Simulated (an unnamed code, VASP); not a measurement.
# Cross-check of Te2Mo between VASP and the unnamed code, part 2 of 2

One calculation is typed for both programs; each brings its own data sets. How far apart do they land? The cell is taken from a series of runs on this material, whose earlier steps may have relaxed, scaled, displaced or heated it; both programs get it as it stands.

VASP 6.6.1 and the unnamed code.

So far: The starting structure; VASP: G0W0 gap, PBE.

## 3. The unnamed code: G0W0 gap, PBE

Level of this step: the unnamed code beside VASP: G0W0 on Kohn-Sham DFT, plane waves, PBE (unnamed code).

The unnamed code runs on its PAW soft_1 files.

The same cell, functional and mesh now go to the unnamed code, which takes its cutoff from its data sets.

Contents of input.yaml:

```yaml
crystal:
  lattice:
    - [3.5182, 0.0, 0.0]
    - [-1.7591, 3.0468505756, 0.0]
    - [0.0, 0.0, 13.9736]
  atoms:
    - { symbol: Te, position: [0.3333333333, 0.6666666667, 0.6200748717] }
    - { symbol: Te, position: [0.6666666667, 0.3333333333, 0.1200748717] }
    - { symbol: Te, position: [0.3333333333, 0.6666666667, 0.8799251283] }
    - { symbol: Te, position: [0.6666666667, 0.3333333333, 0.3799251283] }
    - { symbol: Mo, position: [0.3333333333, 0.6666666667, 0.25] }
    - { symbol: Mo, position: [0.6666666667, 0.3333333333, 0.75] }
kpoints:
  mp_grid: { grid: [6, 6, 2] }
hamiltonian:
  xc: pbe
  pseudopotentials: { kind: paw, paw: { folder: soft_1 } }
scf:
  occupations: { method: fixed }
gw:
  n_empty_bands: 563
  ecut_chi: 140
  qp_bands: [v2, c2]
  qp_kpoints: band_edges
  screening: { model: contour_deformation }
```

On the command line:

```
> dft run input.yaml --threads 4 --pin off --max-ram 138240MiB --backend cuda --events-out ev --progress --plain --runs-dir out --devices 1 --max-vram 26GiB
```

Numbers of over 12 decimals in the logs are rounded to 6 here.

The program printed:

```text
GPUs: using 1 of 1 available (devices: 1).
Engine: dft, x86_64-unknown-linux-gnu
Pseudopotentials: kind: paw
Pseudopotential: Te, paw, valence charge 16, recommended cutoff 420 eV (normal), soft_1/Te.paw
Pseudopotential: Mo, paw, valence charge 14, recommended cutoff 420 eV (normal), soft_1/Mo.paw
Functional definition: PBE
  parameter kappa = 0.804
  parameter beta = 0.066725
  exchange = pbe_x(kappa = kappa, mu = beta*pi^2/3)
  correlation = pbe_c(beta = beta)
device memory: the entry about to start is reckoned to put 3.4 GiB on a device that reports 63.9 GiB free (of which the cap on the GPU budget leaves the run 26.0 GiB)
GPU FFT provider: cuFFT
GPU libraries: cuBLAS 13.8.2, cuFFT 12.4.0, cuSOLVER 12.3.4
Crystal: 6 atoms, lattice volume = 149.789 Å³
Basis set: ecut = 420 eV, 2909 PW (Γ)
Bands: 56, of which v1, the nominal top of the filled ones, is band 46 counted from 1 (45 counted from 0)
Symmetry: 24 space group operations
Space group: P63/mmc (ITA 194), of the structure as read, at distance tolerance 5.3e-5 Å
k-points: 14 of 72
Non-local potential: Te, projectors of the file, l = 0: 2, l = 1: 2, l = 2: 2, l = 3: 1
Non-local potential: Mo, projectors of the file, l = 0: 3, l = 1: 2, l = 2: 2, l = 3: 1
PAW form: soft (Blöchl's): semilocal exchange-correlation on the pseudo side does not see the compensation charge
PAW one-centre angular grid: Te, 590 points (default); XC on 64 Gauss nodes
PAW one-centre angular grid: Mo, 590 points (default); XC on 64 Gauss nodes
Initial density: superposition of atomic densities (chi_scale 0.1, normalization cell, long waves kept (reshape's long-wave potential 0.01 eV rms))
Initial wavefunctions: pseudopotential atomic-orbital guess
GPU buffer pool allocated for 55296 grid points (all kernels)
GPU transforms: local potential and band sums: pruned to the plane-wave sphere, on 24×24×96
Functional: x = pbe(κ = 0.804, μ = 0.219515), c = pbe(β = 0.066725)
SCF iter   1: F=—  HF=-37835.310737 eV  |F-HF|=—  |Δ(HF+E_count)|=         —  Δρ=5.51e-2  dr2=6.61e0  ethr=3.10e-3  ⟨swp⟩=5.0  Hψ=2554  notcnv=0  defer=94
preconditioner: auto → Resta (q_TF=auto, 2.515 Å⁻¹)  ε∞=6.4  [insulator: Δε(μ)=0.740 eV  Ē_g=7.816 eV  n_scr=52 (ndim 8)  ℏωp=18.2 eV  f_vac=0.007  ε∞_Penn≈6.4]
SCF iter   2: F=—  HF=-37834.215146 eV  |F-HF|=—  |Δ(HF+E_count)|=    1.10e0  Δρ=2.13e-2  dr2=2.61e0  ethr=3.10e-3  ⟨swp⟩=3.0  Hψ=1386  notcnv=0  defer=98
SCF iter   3: F=—  HF=-37833.949447 eV  |F-HF|=—  |Δ(HF+E_count)|=   2.66e-1  Δρ=1.40e-2  dr2=4.32e-1  ethr=2.84e-3  ⟨swp⟩=2.0  Hψ=874  notcnv=0  defer=88
SCF iter   4: F=—  HF=-37833.850487 eV  |F-HF|=—  |Δ(HF+E_count)|=   9.90e-2  Δρ=2.05e-3  dr2=8.27e-3  ethr=4.70e-4  ⟨swp⟩=2.3  Hψ=1074  notcnv=0  defer=103
SCF iter   5: F=—  HF=-37833.851447 eV  |F-HF|=—  |Δ(HF+E_count)|=   9.61e-4  Δρ=7.41e-4  dr2=1.33e-3  ethr=8.99e-6  ⟨swp⟩=2.0  Hψ=1146  notcnv=0  defer=110
SCF iter   6: F=—  HF=-37833.851665 eV  |F-HF|=—  |Δ(HF+E_count)|=   2.18e-4  Δρ=2.38e-4  dr2=1.65e-4  ethr=1.45e-6  ⟨swp⟩=2.0  Hψ=1034  notcnv=0  defer=110
SCF iter   7: F=—  HF=-37833.851726 eV  |F-HF|=—  |Δ(HF+E_count)|=   6.08e-5  Δρ=6.18e-5  dr2=7.40e-6  ethr=1.80e-7  ⟨swp⟩=2.0  Hψ=944  notcnv=0  defer=80
SCF iter   8: F=—  HF=-37833.851734 eV  |F-HF|=—  |Δ(HF+E_count)|=   8.71e-6  Δρ=1.83e-5  dr2=5.84e-7  ethr=8.04e-9  ⟨swp⟩=3.0  Hψ=1401  notcnv=0  defer=40
SCF iter   9: F=-37833.851735 eV  HF=-37833.851735 eV  |F-HF|=1.22e-8  |Δ(HF+E_count)|=   5.44e-7  Δρ=5.09e-6  dr2=3.37e-8  ethr=1.09e-10  ⟨swp⟩=11.3  Hψ=3128  notcnv=0
SCF 1 converged in 9 iterations: F = -37833.851735 eV  dr2 = 3.37e-8
  greatest PAW one-centre occupation: 0.999 electrons in one spin orbital (limit 2), on the Mo atom at site 5 (counted from 0), in its partial waves of l = 0
device memory: the entry about to start is reckoned to put 4.3 GiB (of the 4.4 GiB reckoned in all, the device holds 0.1 GiB already) on a device that reports 63.8 GiB free (of which the cap on the GPU budget leaves the run 26.0 GiB)
NSCF: frozen V_eff on 14 k-points
the band table was solved once the SCF had ended and its energy, with any forces and stress, was formed, with the checks that follow a solve (3167 applications of the Hamiltonian). They found nothing against the state; the energy, forces and stress were not computed again (output.eigenvalues in the input reference)
device memory: the entry about to start is reckoned to put 7.3 GiB on a device that reports 63.9 GiB free (of which the cap on the GPU budget leaves the run 26.0 GiB)
NSCF: frozen V_eff on 14 k-points
G₀W₀ screening: q 1/14
[... further progress lines ...]
SCF converged after 9 iterations
Free energy (F): -37833.851735 eV
Harris-Foulkes:  -37833.851735 eV  (|F-HF|=1.22e-8)
Internal energy: -37833.851735 eV  (E = F + TS)
E sigma→0 (E₀):  -37833.851735 eV
Fermi energy:    12.445836 eV
--- Per-component energies (eV) ---
  E_band       = -1144.767127
  E_kinetic    = 1535.797371
  E_local      = -8762.253858  (includes V_loc(G=0)·N_el)
  E_nonlocal   = 564.909696
  E_hartree    = 4136.330336
  E_xc         = -842.444361
  E_vxc        = -847.574248  (∫ρ·V_xc dr)
  E_paw        = -25112.035921  (= ΣΔE_a)
  E_vpaw       = -1908.305861  (= ΣTr[D̂ρ^β])
  E_aug_tail   = 0.000462  (compensation charges beyond the density's cutoff)
  E_ewald      = -9354.155460
  E_smearing   = -0.000000  (= −TS)
  E_closure    = 0.000000  (closes the sum)
  Σ components = -37833.851735   (vs F -37833.851735, Δ=0.00e0)
--- Band table (eV; the first three rows and the last of 14) ---
  k-point 0: bands = [... 42 lower, 11.4849, 11.4849, 12.1368, 12.4458, 15.3504, 15.3504, 15.4918, 15.4918, ... 6 higher]
  k-point 1: bands = [... 42 lower, 11.4664, 11.4664, 12.3682, 12.3682, 15.3881, 15.3881, 15.3881, 15.3881, ... 6 higher]
  k-point 2: bands = [... 42 lower, 11.2455, 11.4625, 12.0070, 12.1632, 14.2425, 14.5195, 14.5311, 14.7901, ... 6 higher]
  k-point 13: bands = [... 42 lower, 10.4505, 10.4505, 12.2617, 12.2617, 13.4676, 13.4676, 14.0523, 14.0523, ... 6 higher]
--- G₀W₀: contour deformation, 7 samples at zero and on the imaginary axis and 1 off it, 72 q-points, 563 empty bands' worth ---
  eigenvalues of the whole cell's RPA ε∞ on this k-mesh (on a slab, of 1 + 4πα/V) = 11.0528, 19.7186, 19.7186; static W/v taken at q = 0 is 0.053819
  bands read: the sum over 609 bands ends inside a degenerate multiplet in 8 slots, whose members it reads at an even weight; the widest, k=1: bands 607 to 610 (counted from 1) at 3/4 each
  gw.qp_kpoints: band_edges: 13 of 14 stored k-points solved, in 1 pass; an edge of the gap read off the rows below is read off those points alone
    valence top: of the k-points left out ik 5 came nearest to being solved in a further pass, in band 46 (counted from 1, as in the quasiparticle table): it holds the edge there only if its correction is more favourable than any solved in that band by at least 0.734 eV; those differ by 0.475 eV
    conduction bottom: of the k-points left out ik 5 came nearest to being solved in a further pass, in band 47 (counted from 1, as in the quasiparticle table): it holds the edge there only if its correction is more favourable than any solved in that band by at least 0.478 eV; those differ by 0.298 eV
    ik  band        ε_KS         Σx   Σc(E_QP)       V_xc       Z   E_QP_lin       E_QP  E_QP is
     0    45     12.1368   -16.2144     1.0391   -14.7063  0.7658    11.6634    11.6678  root
     0    46     12.4458   -18.8228     0.2745   -18.5229  0.7227    12.4204    12.4204  root
     0    47     15.3504   -12.6091    -4.1273   -16.8075  0.7281    15.4216    15.4214  root
     0    48     15.3504   -12.6091    -4.1273   -16.8075  0.7281    15.4216    15.4214  root
     1    45     12.3682   -18.2059     0.4739   -17.6096  0.7321    12.2456    12.2459  root
     1    46     12.3682   -18.2059     0.4739   -17.6096  0.7321    12.2456    12.2459  root
     1    47     15.3881   -12.5849    -4.1546   -16.8011  0.7258    15.4497    15.4496  root
     1    48     15.3881   -12.5849    -4.1546   -16.8011  0.7258    15.4497    15.4496  root
     2    45     12.0070   -18.6373     0.5908   -18.0029  0.7202    11.9633    11.9633  root
     2    46     12.1632   -16.2877     0.9717   -14.8693  0.7661    11.7127    11.7164  root
     2    47     14.2425   -13.0936    -4.0473   -17.2533  0.7257    14.3553    14.3549  root
     2    48     14.5195   -13.5447    -4.1201   -17.8728  0.7387    14.7285    14.7274  root
     3    45     12.0510   -17.9020     0.7060   -17.0298  0.7342    11.8842    11.8847  root
     3    46     12.0510   -17.9020     0.7060   -17.0298  0.7342    11.8842    11.8847  root
     3    47     14.4019   -13.2904    -4.0865   -17.5089  0.7256    14.5345    14.5339  root
     3    48     14.4019   -13.2904    -4.0865   -17.5089  0.7256    14.5345    14.5339  root
     4    45     11.5963   -17.8290     1.1053   -16.5072  0.7302    11.3785    11.3798  root
     4    46     11.7519   -18.2030     0.9545   -17.0813  0.7295    11.5841    11.5848  root
     4    47     13.5652   -14.0665    -4.0413   -18.3443  0.7177    13.8030    13.8017  root
     4    48     13.9500   -14.4060    -3.9563   -18.5645  0.7152    14.1533    14.1522  root
     6    45     11.8764   -16.4671     1.0043   -15.0863  0.7539    11.4968    11.5000  root
     6    46     12.1836   -16.9433     0.8367   -15.7723  0.7555    11.8472    11.8493  root
     6    47     13.7430   -16.1066    -4.2197   -20.6862  0.6968    14.1066    14.1029  root
     6    48     13.8027   -15.8260    -4.2592   -20.4241  0.6981    14.1451    14.1416  root
[...]
12    45     12.1639   -17.8168     0.3178   -17.4916  0.7145    12.1565    12.1565  root
    12    46     12.4113   -18.5438     0.1328   -18.4396  0.7142    12.4399    12.4399  root
    12    47     13.4595   -15.3469    -4.0256   -19.6685  0.7058    13.7574    13.7554  root
    12    48     13.4595   -15.3469    -4.0256   -19.6685  0.7058    13.7574    13.7554  root
    13    45     12.2617   -18.0275     0.2213   -17.8136  0.7151    12.2691    12.2691  root
    13    46     12.2617   -18.0275     0.2213   -17.8136  0.7151    12.2691    12.2691  root
    13    47     13.4676   -15.3428    -4.0298   -19.6667  0.7059    13.7637    13.7617  root
    13    48     13.4676   -15.3428    -4.0298   -19.6667  0.7059    13.7637    13.7617  root
```

Elapsed: 45 s, on 1 × NVIDIA H100 80GB HBM3 (shared by up to 3 runs) with 4 threads of AMD EPYC 7R13 (Zen 3), shared host; peak memory 2.3 GiB.

## 4. Side by side

Known differences besides the potentials themselves: fixed occupations in the unnamed code, narrow Gaussian smearing in VASP; the data sets hold 92 valence electrons in the unnamed code (on its PAW soft_1 files) and 52 in VASP; the cutoff is 420 eV in the unnamed code and 370 eV in VASP; the unnamed code integrates over frequency by contour deformation, VASP on a grid of NOMEGA points; the unnamed code's G0W0 levels solve the quasiparticle equation, VASP's are linearised. Total energies have different zeros and are not compared.

Compared:

```tsv
quantity	unnamed code	VASP	difference
G0W0 gap on the mesh (eV)	0.97	1.05	-0.08
Kohn-Sham gap under it (eV)	0.81	0.81	+0.01
```

VASP's log warns that its frequency grid doesn't suit quasiparticle energies on this mesh.

## 5. Results

| Quantity | Value |
| --- | --- |
| difference in G0W0 gap on the mesh (G0W0 gap, PBE) | -0.079 eV |

**Reading.** The difference in G0W0 gap on the mesh is -0.079 eV (G0W0 gap, PBE). The data sets hold unlike numbers of valence electrons (92 in the unnamed code and 52 in VASP), so part of the differences comes from the potentials. How closely two codes agree says nothing of how well the functional describes the real material.

## Correction: the frequency grid was too coarse

The run discussed here is shown in an earlier part, not in this one.

The log of VASP's G0W0 run flags a fault:

```text
 -----------------------------------------------------------------------------
|                                                                             |
|           W    W    AA    RRRRR   N    N  II  N    N   GGGG   !!!           |
|           W    W   A  A   R    R  NN   N  II  NN   N  G    G  !!!           |
|           W    W  A    A  R    R  N N  N  II  N N  N  G       !!!           |
|           W WW W  AAAAAA  RRRRR   N  N N  II  N  N N  G  GGG   !            |
|           WW  WW  A    A  R   R   N   NN  II  N   NN  G    G                |
|           W    W  A    A  R    R  N    N  II  N    N   GGGG   !!!           |
|                                                                             |
|     Automatic setting of frequency mesh for GW failed. Frequency mesh       |
|     properly not suitable for determining QP energies. Consider             |
|     increasing number of kpoints.                                           |
|                                                                             |
 -----------------------------------------------------------------------------
```

NOMEGA = 64 has to cover frequencies up to 208 eV, and near 10 eV its points are 0.57 eV apart. Its first step, 0.67 eV, is too large beside a starting gap of 0.81 eV. The warning suggests more k points, but the grid itself can be refined on the same mesh. A coarse grid also brings a wide broadening, because the default CSHIFT goes as OMEGAMAX/NOMEGA, and that shifts the quasiparticle levels.

The rerun takes more frequencies, sets the end of the grid's dense part (OMEGAMAX), and fixes CSHIFT so that grid and broadening can be tested one at a time. After a fresh ground state and empty bands, the GW step runs with these changes:

```diff
-NOMEGA = 64
+NOMEGA = 384
+MAXMEM = 1400
+OMEGAMAX = 30
+CSHIFT = 0.2
```

MAXMEM only caps each rank's memory. Started by `mpirun -np 16 vasp_std`, it gives these band edges in OUTCAR:

```text
 k-point   7 :       0.3333    0.3333    0.0000
  band No.  KS-energies  QP-energies   sigma(KS)   V_xc(KS)     V^pw_x(r,r')   Z            occupation Imag(sigma)
    ...
     26       8.0695       8.1096     -15.5244     -15.5809     -15.6762       0.7102       2.0000       0.0034
    ...
 k-point   5 :       0.1667    0.1667    0.0000
  band No.  KS-energies  QP-energies   sigma(KS)   V_xc(KS)     V^pw_x(r,r')   Z            occupation Imag(sigma)
    ...
     27       8.9196       9.0837     -13.6150     -13.8398     -10.1267       0.7298       0.0000      -0.0538
```

All runs of the test:

| run | NOMEGA | OMEGAMAX (eV) | CSHIFT (eV) | spacing near 10 eV (eV) | grid warning | gap (eV) |
| --- | --- | --- | --- | --- | --- | --- |
| first run | 64 | default | default | 0.57 | yes | 1.047 |
| the same again | 64 | default | default | 0.57 | yes | 1.047 |
| test | 192 | 30 | 0.4 | 0.30 | no | 0.988 |
| test | 192 | 30 | 0.2 | 0.30 | no | 0.976 |
| rerun | 384 | 30 | 0.2 | 0.15 | no | 0.974 |

Doubling the grid from 192 to 384 points moves the gap by 2 meV, and the warning is gone. Halving the broadening from 0.4 to 0.2 eV moves it by 12 meV. That leaves about 0.02 eV of doubt from the frequency integration. The first run was on 16 MPI ranks of Intel Xeon 6975P-C (Granite Rapids), shared host. The new runs used another build of VASP 6.6.1, on 16 MPI ranks of AMD EPYC (Zen 4) in a virtual machine, shared host.

The quasiparticle gap on this mesh is 0.97 eV, not 1.05 eV: the first grid put it 0.07 eV (8 %) too high. The GW correction to the starting gap is +0.16 eV in place of +0.24 eV. Anything else that rests on VASP's first quasiparticle levels still carries the first grid's error. The reruns keep the bands, response cutoff and k mesh of the first, so they say nothing about convergence in those.

Beside the unnamed code, whose run is unchanged:

| quantity (eV) | unnamed code | VASP, first | VASP, rerun | difference, first | difference, rerun |
| --- | --- | --- | --- | --- | --- |
| G0W0 gap | 0.97 | 1.05 | 0.97 | -0.08 | -0.01 |

The two programs' G0W0 gaps were 0.08 eV apart, and now are 0.01 eV apart. Most of the first difference came from VASP's frequency grid.

[Lines on the potential files, build, host, timing and source positions are cut from VASP's logs without a mark.]

[Logs are printed without paths, hosts, clocks, repeated set-up lines and the standing remarks that a program may print on its own settings, such as how far it seeks lower states.]

[Hosts, paths, dates, database ids (printed as entryN), source tags and the programs' standing remarks are cut or masked in the printed files.]
